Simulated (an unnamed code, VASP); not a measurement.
# ZrSe2: VASP beside the unnamed code

One calculation is typed for both programs; each brings its own data sets. How far apart do they land? The cell is taken from a series of runs on this material, whose earlier steps may have relaxed, scaled, displaced or heated it; both programs get it as it stands.

Program: the unnamed code. Level of theory: plane waves, with VASP 6.6.1 beside it; PBEsol and LDA. Results are calculated unless marked as measured.

### 1. The starting structure

It takes space group P-3m1 (No. 164, trigonal). The conventional cell has a = 3.735 Å, b = 3.735 Å, c = 6.134 Å, α = 90.00°, β = 90.00°, γ = 120.00°. Zr has 6 Se at 2.68 Å nearest. Nearest to Se lie 3 Zr at 2.68 Å. Farther neighbours and most contacts between anions are not listed.

Coordinates:

```cif
data_structure
_symmetry_space_group_name_H-M 'P 1'
_symmetry_Int_Tables_number 1
_cell_length_a 3.7351
_cell_length_b 3.7351
_cell_length_c 6.1344
_cell_angle_alpha 90.000
_cell_angle_beta 90.000
_cell_angle_gamma 120.000
_cell_volume 74.12
loop_
_atom_site_label
_atom_site_type_symbol
_atom_site_fract_x
_atom_site_fract_y
_atom_site_fract_z
_atom_site_occupancy
Zr1 Zr 0.00000 0.00000 0.00000 1
Se2 Se 0.66667 0.33333 0.74182 1
Se3 Se 0.33333 0.66667 0.25818 1
```

### 2. VASP: dielectric response, PBEsol, pair 1

The response to a field tests empty states and converges slowly with the mesh.

Lines of VASP's logs that name or quote its potential files are left out.

INCAR

```
SYSTEM = ZrSe2
PREC = Accurate
ENCUT = 400
EDIFF = 1E-08
NELM = 120
ISMEAR = 0
SIGMA = 0.01
LREAL = .FALSE.
ALGO = Normal
GGA = PS
NBANDS = 18
LASPH = .TRUE.
LORBIT = 11
LWAVE = .FALSE.
LCHARG = .FALSE.
ISIF = 2
LEPSILON = .TRUE.
GGA_COMPAT = .FALSE.
EFERMI = MIDGAP
KPAR = 2
```

POSCAR

```
ZrSe2
1.0
    3.7351110466      0.0000000000      0.0000000000
   -1.8675555233      3.2347010523      0.0000000000
    0.0000000000      0.0000000000      6.1344182059
Zr Se
1 2
Direct
    0.0000000000      0.0000000000      0.0000000000
    0.6666666667      0.3333333333      0.7418236123
    0.3333333333      0.6666666667      0.2581763877
```

KPOINTS

```
Automatic mesh
0
Gamma
7 7 4
0 0 0
```

PAW data sets: Zr_sv and Se (PBE family, release 64).

On the command line:

```bash
mpirun -np 2 vasp_std
```

Numbers of over 12 decimals in the logs are rounded to 6 here.

Output:

```text
[banner, memory and clock lines left out]
running    2 mpi-ranks, on    1 nodes
 distrk:  each k-point on    1 cores,    2 groups
 distr:  one band on    1 cores,    1 groups

 POSCAR found type information on POSCAR ZrSe
 POSCAR found :  2 types and       3 ions
|                                                                             |
|               ----> ADVICE to this user running VASP <----                  |
|                                                                             |
|     You enforced a specific xc type in the INCAR file but a different       |
|     [... a line on the potential file left out ...]
|     I HOPE YOU KNOW WHAT YOU ARE DOING!                                     |
|                                                                             |

 LDA part: xc-table for (Slater+PW92), standard interpolation
 POSCAR, INCAR and KPOINTS ok, starting setup
 FFT: planning ... GRIDC
 FFT: planning ... GRID_SOFT
 FFT: planning ... GRID
 WAVECAR not read
 entering main loop
       N       E                     dE             d eps       ncg     rms          rms(c)
DAV:   1     0.144366499350E+03    0.14437E+03   -0.10157E+04  1008   0.994E+02
DAV:   2    -0.142875295982E+02   -0.15865E+03   -0.15567E+03  1326   0.257E+02
DAV:   3    -0.221547355540E+02   -0.78672E+01   -0.78314E+01  1600   0.523E+01
DAV:   4    -0.223376046314E+02   -0.18287E+00   -0.18267E+00  1442   0.691E+00
DAV:   5    -0.223414304029E+02   -0.38258E-02   -0.38252E-02  1490   0.758E-01    0.140E+01
DAV:   6    -0.208921127493E+02    0.14493E+01   -0.50488E+00  1146   0.124E+01    0.574E+00
DAV:   7    -0.208107466078E+02    0.81366E-01   -0.45347E-01  1220   0.368E+00    0.271E+00
DAV:   8    -0.208030201333E+02    0.77265E-02   -0.88989E-02  1354   0.173E+00    0.486E-01
DAV:   9    -0.208028300720E+02    0.19006E-03   -0.10014E-02  1180   0.730E-01    0.230E-01
DAV:  10    -0.208029530024E+02   -0.12293E-03   -0.83477E-04  1476   0.219E-01    0.103E-01
DAV:  11    -0.208029247395E+02    0.28263E-04   -0.30510E-05  1244   0.406E-02    0.234E-02
DAV:  12    -0.208029282213E+02   -0.34818E-05   -0.14973E-05  1210   0.241E-02    0.732E-03
DAV:  13    -0.208029283663E+02   -0.14497E-06   -0.62039E-07  1378   0.452E-03    0.315E-03
DAV:  14    -0.208029284542E+02   -0.87846E-07   -0.43468E-07  1156   0.396E-03    0.990E-04
DAV:  15    -0.208029284244E+02    0.29727E-07   -0.33065E-08  1210   0.126E-03    0.439E-04
DAV:  16    -0.208029284487E+02   -0.24251E-07   -0.26004E-09   712   0.334E-04    0.782E-05
DAV:  17    -0.208029284529E+02   -0.41782E-08   -0.28816E-10   650   0.120E-04
   1 F= -.20802928E+02 E0= -.20802928E+02  d E =-.158704E-37
 Linear response reoptimize wavefunctions to high precision
DAV:   1    -0.208029284542E+02   -0.13222E-08   -0.65355E-11   740   0.451E-05
DAV:   2    -0.208029284542E+02   -0.44338E-10   -0.19017E-11   630   0.213E-05
 Linear response G [H, r] |phi>, progress :
  Direction:   1
       N       E                     dE             d eps       ncg     rms
RMM:   1    -0.104069772393E+03   -0.10407E+03    0.70178E+02  2133   0.164E+02
RMM:   2    -0.982473981139E+02    0.58224E+01   -0.32893E+01  1891   0.299E+01
RMM:   3    -0.998564742777E+02   -0.16091E+01   -0.11508E+01  2443   0.106E+01
RMM:   4    -0.100200878072E+03   -0.34440E+00   -0.26876E+00  2487   0.494E+00
RMM:   5    -0.100279104856E+03   -0.78227E-01   -0.58629E-01  2519   0.215E+00
RMM:   6    -0.100292406327E+03   -0.13301E-01   -0.10585E-01  2544   0.942E-01
RMM:   7    -0.100295285360E+03   -0.28790E-02   -0.29274E-02  2573   0.390E-01
RMM:   8    -0.100295824751E+03   -0.53939E-03   -0.26565E-02  2591   0.178E-01
RMM:   9    -0.100295932875E+03   -0.10812E-03   -0.79218E-03  2581   0.841E-02
RMM:  10    -0.100295953198E+03   -0.20323E-04   -0.16931E-03  2604   0.433E-02
RMM:  11    -0.100295960067E+03   -0.68695E-05   -0.20499E-03  2607   0.227E-02
RMM:  12    -0.100295959496E+03    0.57090E-06   -0.11623E-03  2565   0.127E-02
RMM:  13    -0.100295960304E+03   -0.80779E-06   -0.68610E-04  2538   0.781E-03
RMM:  14    -0.100295959552E+03    0.75226E-06   -0.20666E-04  2494   0.532E-03
RMM:  15    -0.100295959559E+03   -0.76262E-08    0.90124E-06  2455   0.402E-03
RMM:  16    -0.100295959368E+03    0.19089E-06   -0.26830E-05  2401   0.332E-03
RMM:  17    -0.100295959382E+03   -0.13849E-07    0.51624E-05  2341   0.295E-03
RMM:  18    -0.100295959266E+03    0.11673E-06    0.15371E-05  2251   0.276E-03
RMM:  19    -0.100295959314E+03   -0.48517E-07    0.76243E-05  2180   0.266E-03
RMM:  20    -0.100295959225E+03    0.88763E-07    0.55739E-06  2116   0.261E-03
RMM:  21    -0.100295959201E+03    0.24002E-07   -0.68005E-07  2071   0.258E-03
 Linear response G [H, r] |phi>, progress :
  Direction:   2
       N       E                     dE             d eps       ncg     rms
[...]
RMM:  12    -0.545083740188E+01   -0.24888E-06   -0.18499E-04  2284   0.128E-03
RMM:  13    -0.545083739769E+01    0.41892E-08   -0.15950E-04  2165   0.799E-04
RMM:  14    -0.545083745628E+01   -0.58588E-07   -0.69843E-05  2073   0.552E-04
RMM:  15    -0.545083744173E+01    0.14550E-07   -0.55867E-05  1919   0.406E-04
RMM:  16    -0.545083746555E+01   -0.23820E-07   -0.29205E-05  1766   0.332E-04
RMM:  17    -0.545083745350E+01    0.12046E-07   -0.20720E-05  1692   0.289E-04
[...]
RMM:   4    -0.497657332128E+01   -0.82061E-01   -0.23860E-01  4351   0.198E+00    0.332E-01
RMM:   5    -0.502316649205E+01   -0.46593E-01   -0.27603E-02  4582   0.632E-01    0.720E-02
RMM:   6    -0.502740808977E+01   -0.42416E-02   -0.71482E-03  4778   0.265E-01    0.357E-02
RMM:   7    -0.502962351075E+01   -0.22154E-02   -0.37769E-03  4971   0.126E-01    0.160E-02
RMM:   8    -0.502984990275E+01   -0.22639E-03   -0.26161E-03  5095   0.633E-02    0.733E-03
RMM:   9    -0.503002042100E+01   -0.17052E-03   -0.16076E-03  5202   0.333E-02    0.155E-03
RMM:  10    -0.502998873890E+01    0.31682E-04   -0.85647E-04  5360   0.158E-02    0.229E-03
RMM:  11    -0.503002715105E+01   -0.38412E-04   -0.53350E-04  5217   0.892E-03    0.895E-04
RMM:  12    -0.503003805566E+01   -0.10905E-04   -0.28653E-04  5407   0.495E-03    0.402E-04
RMM:  13    -0.503002748629E+01    0.10569E-04   -0.18396E-04  5419   0.262E-03    0.382E-04
RMM:  14    -0.503003836372E+01   -0.10877E-04   -0.10493E-04  5098   0.165E-03    0.779E-05
RMM:  15    -0.503003947972E+01   -0.11160E-05   -0.66778E-05  5274   0.973E-04    0.153E-05
RMM:  16    -0.503003949772E+01   -0.18002E-07   -0.38383E-05  4832   0.614E-04    0.532E-05
RMM:  17    -0.503004278531E+01   -0.32876E-05   -0.25887E-05  4697   0.468E-04    0.310E-05
RMM:  18    -0.503004127697E+01    0.15083E-05   -0.14486E-05  4299   0.353E-04    0.321E-05
RMM:  19    -0.503004156695E+01   -0.28998E-06   -0.10399E-05  3514   0.284E-04    0.317E-05
RMM:  20    -0.503004130666E+01    0.26029E-06   -0.53549E-06  3356   0.252E-04    0.363E-05
 change of polarisation eV/A/(eV/A) component  1 :     9.654    -2.661     0.584
 dielectric tensor                  component  1 :    24.571    -6.497     1.425
 Linear response to external field, progress :
  Direction:   2
       N       E                     dE             d eps       ncg     rms          rms(c)
RMM:   1    -0.423131081341E+01   -0.42313E+01   -0.30123E+01  5023   0.626E+00
RMM:   2    -0.501708085751E+01   -0.78577E+00   -0.27317E-01  4305   0.163E+00    0.254E+00
RMM:   3    -0.489466824788E+01    0.12241E+00   -0.40461E-01  4387   0.221E+00    0.135E+00
RMM:   4    -0.497664946274E+01   -0.81981E-01   -0.23689E-01  4396   0.197E+00    0.333E-01
RMM:   5    -0.502356037513E+01   -0.46911E-01   -0.24793E-02  4656   0.619E-01    0.716E-02
RMM:   6    -0.502720669876E+01   -0.36463E-02   -0.81946E-03  4908   0.261E-01    0.360E-02
RMM:   7    -0.502969903464E+01   -0.24923E-02   -0.43799E-03  5054   0.124E-01    0.154E-02
RMM:   8    -0.502988190647E+01   -0.18287E-03   -0.20301E-03  5278   0.613E-02    0.754E-03
RMM:   9    -0.503002847184E+01   -0.14657E-03   -0.13308E-03  5379   0.324E-02    0.154E-03
RMM:  10    -0.502999274326E+01    0.35729E-04   -0.62878E-04  5521   0.152E-02    0.222E-03
RMM:  11    -0.503003078785E+01   -0.38045E-04   -0.42367E-04  5419   0.848E-03    0.878E-04
RMM:  12    -0.503004400115E+01   -0.13213E-04   -0.22983E-04  5582   0.464E-03    0.399E-04
RMM:  13    -0.503003333670E+01    0.10664E-04   -0.14316E-04  5615   0.242E-03    0.417E-04
RMM:  14    -0.503004246012E+01   -0.91234E-05   -0.84847E-05  5273   0.149E-03    0.162E-04
RMM:  15    -0.503004431347E+01   -0.18534E-05   -0.53547E-05  5496   0.883E-04    0.105E-04
RMM:  16    -0.503004359325E+01    0.72022E-06   -0.33438E-05  5205   0.560E-04    0.149E-04
RMM:  17    -0.503005091295E+01   -0.73197E-05   -0.21547E-05  4702   0.529E-04    0.702E-05
RMM:  18    -0.503004827122E+01    0.26417E-05   -0.13969E-05  4658   0.343E-04    0.123E-05
RMM:  19    -0.503004823926E+01    0.31954E-07   -0.93441E-06  3657   0.270E-04    0.128E-05
RMM:  20    -0.503004823792E+01    0.13481E-08   -0.58248E-06  3437   0.242E-04    0.178E-05
RMM:  21    -0.503004837537E+01   -0.13746E-06   -0.39199E-06  3303   0.227E-04    0.166E-05
RMM:  22    -0.503004865729E+01   -0.28192E-06   -0.23528E-06  3266   0.218E-04    0.109E-05
RMM:  23    -0.503004880957E+01   -0.15228E-06   -0.19260E-06  3195   0.213E-04    0.696E-06
 change of polarisation eV/A/(eV/A) component  2 :    -2.662     9.654     0.000
 dielectric tensor                  component  2 :    -6.500    24.571     0.000
 Linear response to external field, progress :
  Direction:   3
       N       E                     dE             d eps       ncg     rms          rms(c)
RMM:   1    -0.209552966198E+01   -0.20955E+01   -0.12104E+01  2317   0.582E+00
RMM:   2    -0.246485746978E+01   -0.36933E+00   -0.10498E-01  1915   0.121E+00    0.299E+00
RMM:   3    -0.179553616624E+01    0.66932E+00   -0.99962E-01  1769   0.318E+00    0.917E-01
RMM:   4    -0.179415786543E+01    0.13783E-02   -0.12077E-01  1879   0.112E+00    0.533E-01
RMM:   5    -0.182825047110E+01   -0.34093E-01   -0.25888E-02  1805   0.761E-01    0.135E-01
RMM:   6    -0.183297613765E+01   -0.47257E-02   -0.64297E-03  2097   0.232E-01    0.831E-02
RMM:   7    -0.183782256508E+01   -0.48464E-02   -0.21722E-03  1946   0.145E-01    0.341E-02
RMM:   8    -0.183806636756E+01   -0.24380E-03   -0.11764E-03  2170   0.610E-02    0.127E-02
RMM:   9    -0.183814221865E+01   -0.75851E-04   -0.19089E-03  2183   0.366E-02    0.447E-03
RMM:  10    -0.183816837528E+01   -0.26157E-04   -0.10840E-03  2321   0.169E-02    0.242E-03
RMM:  11    -0.183816618913E+01    0.21861E-05   -0.67586E-04  2281   0.974E-03    0.110E-03
RMM:  12    -0.183815474599E+01    0.11443E-04   -0.54790E-04  2370   0.551E-03    0.644E-04
RMM:  13    -0.183816713193E+01   -0.12386E-04   -0.13851E-04  2309   0.297E-03    0.457E-04
RMM:  14    -0.183815528671E+01    0.11845E-04   -0.12268E-04  2328   0.178E-03    0.246E-04
RMM:  15    -0.183815345029E+01    0.18364E-05   -0.83738E-05  2356   0.108E-03    0.129E-04
RMM:  16    -0.183814860745E+01    0.48428E-05   -0.45578E-05  2316   0.662E-04    0.711E-05
RMM:  17    -0.183814420952E+01    0.43979E-05   -0.36067E-05  2238   0.465E-04    0.481E-05
RMM:  18    -0.183814546206E+01   -0.12525E-05   -0.24288E-05  2107   0.338E-04    0.648E-05
RMM:  19    -0.183814531129E+01    0.15077E-06   -0.37970E-06  1839   0.245E-04    0.166E-05
RMM:  20    -0.183814539269E+01   -0.81400E-07   -0.91236E-06  1575   0.183E-04    0.198E-05
RMM:  21    -0.183814522587E+01    0.16682E-06   -0.70934E-06  1569   0.163E-04    0.151E-05
RMM:  22    -0.183814487071E+01    0.35516E-06   -0.45748E-06  1593   0.150E-04    0.172E-06
 change of polarisation eV/A/(eV/A) component  3 :     0.190    -0.495     3.461
 dielectric tensor                  component  3 :     0.463    -1.208     9.451
 Born effective charges drift removed
```

From OUTCAR (step 2):

```text
ion  position               nearest neighbor table
   1  0.000  0.000  0.000-   2 2.68   3 2.68   3 2.68   2 2.68   2 2.68   3 2.68
   2  0.667  0.333  0.742-   1 2.68   1 2.68   1 2.68
   3  0.333  0.667  0.258-   1 2.68   1 2.68   1 2.68

  LATTYP: Found a hexagonal cell.
 ALAT       =     3.7351110466
 C/A-ratio  =     1.6423656832

 Subroutine GETGRP returns: Found 12 space group operations
 (whereof 12 operations were pure point group operations)

The static configuration has the point symmetry D_3d.

 Found     28 irreducible k-points:

   k-points           NKPTS =     28   k-points in BZ     NKDIM =     28   number of bands    NBANDS=     18

   dimension x,y,z NGX =    24 NGY =   24 NGZ =   40
   dimension x,y,z NGXF=    48 NGYF=   48 NGZF=   80

   ENCUT  =  400.0 eV  29.40 Ry    5.42 a.u.   6.09  6.09 10.00*2*pi/ulx,y,z

   NELECT =      24.0000    total number of electrons

 k-points in reciprocal lattice and weights: Automatic mesh
   0.00000000  0.00000000  0.00000000       0.005
   0.14285714  0.00000000  0.00000000       0.031
   0.28571429  0.00000000  0.00000000       0.031
   0.42857143  0.00000000  0.00000000       0.031
   0.14285714  0.14285714  0.00000000       0.031
   0.28571429  0.14285714  0.00000000       0.061
   0.42857143  0.14285714  0.00000000       0.031
   0.28571429  0.28571429  0.00000000       0.031
   0.00000000  0.00000000  0.25000000       0.010
[...]
0.42857143  0.14285714  0.50000000       0.031
   0.28571429  0.28571429  0.50000000       0.031

 average (electrostatic) potential at core
       1 -79.4726       2 -52.9475       3 -52.9475

  Total        0.0428839      0.0428839      0.0489904      0.0000000      0.0000000      0.0000000
  in kB        0.9270307      0.9270307      1.0590363      0.0000000      0.0000000      0.0000000
  external PRESSURE =       0.9710325 kB  Pullay stress =       0.0000000 kB

  energy-cutoff  :      400.00
  volume of cell :       74.12
      direct lattice vectors                 reciprocal lattice vectors
     3.735111047  0.000000000  0.000000000     0.267729657  0.154573790  0.000000000
    -1.867555523  3.234701052  0.000000000     0.000000000  0.309147579  0.000000000
     0.000000000  0.000000000  6.134418206     0.000000000  0.000000000  0.163014644

 POSITION                                       TOTAL-FORCE (eV/Angst)
 -----------------------------------------------------------------------------------
      0.00000      0.00000      0.00000        -0.000000      0.000000      0.000000
      1.86756      1.07823      4.55066         0.000000      0.000000     -0.027840
     -0.00000      2.15647      1.58376        -0.000000      0.000000      0.027840
 -----------------------------------------------------------------------------------
    total drift:                                0.000000      0.000000      0.000000

 MACROSCOPIC STATIC DIELECTRIC TENSOR (including local field effects in DFT)
 ------------------------------------------------------
          24.571296    -0.000000     0.000000
           0.000000    24.571296     0.000000
           0.000000     0.000000     9.450689
 ------------------------------------------------------

 PIEZOELECTRIC TENSOR (including local field effects)  for field in x, y, z        (C/m^2)
          XX          YY          ZZ          XY          YZ          ZX
  --------------------------------------------------------------------------------
  x     0.00000     0.00000     0.00000     0.00000     0.00000     0.00000
  y     0.00000     0.00000     0.00000     0.00000     0.00000     0.00000
  z     0.00000     0.00000     0.00000     0.00000     0.00000     0.00000

 BORN EFFECTIVE CHARGES (including local field effects) (in |e|, cummulative output)
 ---------------------------------------------------------------------------------
 ion    1
    1     9.48829     0.00000     0.00000
    2     0.00000     9.48829    -0.00000
    3     0.00000     0.00000     2.33310
 ion    2
    1    -4.74415     0.00000     0.00000
    2     0.00000    -4.74415     0.00000
    3     0.00000     0.00000    -1.16655
 ion    3
    1    -4.74415     0.00000     0.00000
    2     0.00000    -4.74415     0.00000
    3     0.00000     0.00000    -1.16655
```

### A fault in the set-up: too coarse a k mesh for the dielectric tensor

The dielectric tensor of VASP's dielectric run in step 2 comes from a 7×7×4 mesh. It converges far more slowly with the k mesh than the energy does, because the transitions with the least energy weigh most and often lie in a small part of the zone. VASP doesn't warn of that, so only denser meshes can show it.

The rerun has a denser mesh. Changes to INCAR:

```diff
-KPAR = 2
+KPAR = 1
```

KPOINTS:

```
Automatic mesh
0
Gamma
28 28 16
0 0 0
```

VASP rounds the bands to 24 for these ranks. The runs of the test:

| run | k mesh | ε∞ xx | Born charge xx of the first Zr (e) | Born charge zz of the first Zr (e) | Born charge xx of the first Se (e) |
| --- | --- | --- | --- | --- | --- |
| first run | 7×7×4 | 24.571 | 9.488 | 2.333 | -4.744 |
| the same again | 7×7×4 | 24.571 | 9.488 | 2.333 | -4.744 |
| test | 11×11×6 | 19.389 | 8.001 | 2.180 | -4.001 |
| test | 14×14×8 | 18.366 | 7.783 | 2.156 | -3.892 |
| test | 21×21×12 | 17.884 | 7.704 | 2.150 | -3.852 |
| rerun | 28×28×16 | 17.848 | 7.699 | 2.150 | -3.850 |

The last two rows agree within 0.037 in ε∞ and 0.005 e, so these results are converged in this setting to about that. The first run was on 2 MPI ranks of Intel Xeon Platinum 8375C at 2.90GHz (Ice Lake), shared host. The new runs used another build of VASP 6.6.1, on 8 MPI ranks of AMD EPYC (Zen 3) in a virtual machine, shared host.

ε∞ xx goes from 24.571 to 17.848 (-27.4 %), the Born charge xx of the first Zr goes from 9.488 to 7.699 e (-18.9 %) and the Born charge zz of the first Zr goes from 2.333 to 2.150 e (-7.9 %). These values supersede the first ones. Other numbers and conclusions above still rest on the first settings, and may be off too.

(Part 1 of 3 ends here.)

[Lines on the potential files, build, host, timing and source positions are cut from VASP's logs without a mark.]

[Logs are printed without paths, hosts, clocks, repeated set-up lines and the standing remarks that a program may print on its own settings, such as how far it seeks lower states.]

[Hosts, paths, dates, database ids (printed as entryN), source tags and the programs' standing remarks are cut or masked in the printed files.]

[VASP runs that did not converge can be left out without a line of their own.]
